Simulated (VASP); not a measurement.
Al6N:

```
Al N
1.0
     2.90000    0.00000    0.00000
    -1.45000    2.51147    0.00000
     0.00000    0.00000   13.65000
Al N
6 1
Direct
  0.33333 0.66667 0.09000
  0.66667 0.33333 0.91000
  0.66667 0.33333 0.42000
  0.33333 0.66667 0.58000
  0.00000 0.00000 0.74200
  0.00000 0.00000 0.25800
  0.00000 0.00000 0.00000
```

| Quantity | Value |
| --- | --- |
| Program | VASP 6.6.1 |
| Task | relaxation of cell and atoms |
| Functional | PBE |
| Potentials or basis | VASP PAW PBE potentials, release 64 (Al, N) |
| Cutoff | 600 eV |
| k mesh | 6 × 6 × 2 |
| Occupations | gaussian, width 0.2 eV |
| Spin | no spin polarisation |

At the start: pressure 0.8 GPa; volume 14.20 Å³/atom.

Problem. Where does the relaxation end?

Solution. Over 6 steps the energy falls by 14.9 meV/atom and the volume is 14.40 Å³/atom (+1.4 %); space group P-3m1 (No. 164, to 0.05 Å).

The path:
```
step  energy change (eV)  largest force (eV/Å)  pressure (GPa)  volume (Å³)
   1              0.0000                0.4686            0.78        99.42
   2             -0.0509                0.4062           -0.12       100.40
   3             -0.0819                0.2989           -1.22       102.01
   4             -0.0966                0.2685            0.82       100.34
   5             -0.0974                0.1976            0.43       100.64
   6             -0.1042                0.0630            0.22       100.78
```

Final structure:
```
Al N
1.0
     2.87297    0.00000    0.00000
    -1.43648    2.48806    0.00000
     0.00000    0.00000   14.09876
Al N
6 1
Direct
  0.33333 0.66667 0.08588
  0.66667 0.33333 0.91412
  0.66667 0.33333 0.41823
  0.33333 0.66667 0.58177
  0.00000 0.00000 0.74969
  0.00000 0.00000 0.25031
  0.00000 0.00000 0.00000
```

Caveat: the k points lie up to 0.42 Å⁻¹ apart in the final cell; the relaxation stopped at a loose force limit of 0.08 eV/Å, so its end isn't a converged minimum.

Timing: the PBE cell relaxation behind this (7 atoms in its input) took 64 s of wall time on one MPI rank of AMD EPYC 9R45 (Zen 5). Launch command: `mpirun -np 1 vasp_std > vasp.out`. The host was shared with other jobs.

Checking the settings:

There is a warning in the output of the VASP run above:

```
Your highest band is occupied at some k-points! Unless you are
performing a calculation for an insulator or semiconductor, without
unoccupied bands, you have included TOO FEW BANDS!! Please increase
the parameter NBANDS in file INCAR to ensure that the highest band
is unoccupied at all k-points. It is always recommended to include
a few unoccupied bands to accelerate the convergence of
molecular-dynamics runs (even for insulators or semiconductors),
since the presence of unoccupied bands improves wavefunction
prediction and helps to suppress 'band-crossings'.
```

With 15 bands the highest one wasn't always empty. A run without an empty band can't tell whether further states should be occupied, and if they should, its results are off.

So the calculation was run again with this line in the INCAR, and nothing else changed:

```
NBANDS = 21
```

The warning no longer appears.

|  | first run | second run |
| --- | --- | --- |
| relaxed volume per atom (Å³) | 14.40 | 14.40 |
| relaxed length of the first cell vector (Å) | 2.873 | 2.873 |
| relaxed length of the third cell vector (Å) | 14.099 | 14.096 |

Here the values hardly move, which could only be known by checking.

Both runs used VASP 6.6.1, the later one in a build with local bug fixes. The second took 99 s on one core of an Intel Xeon Platinum 8375C, on a shared host.
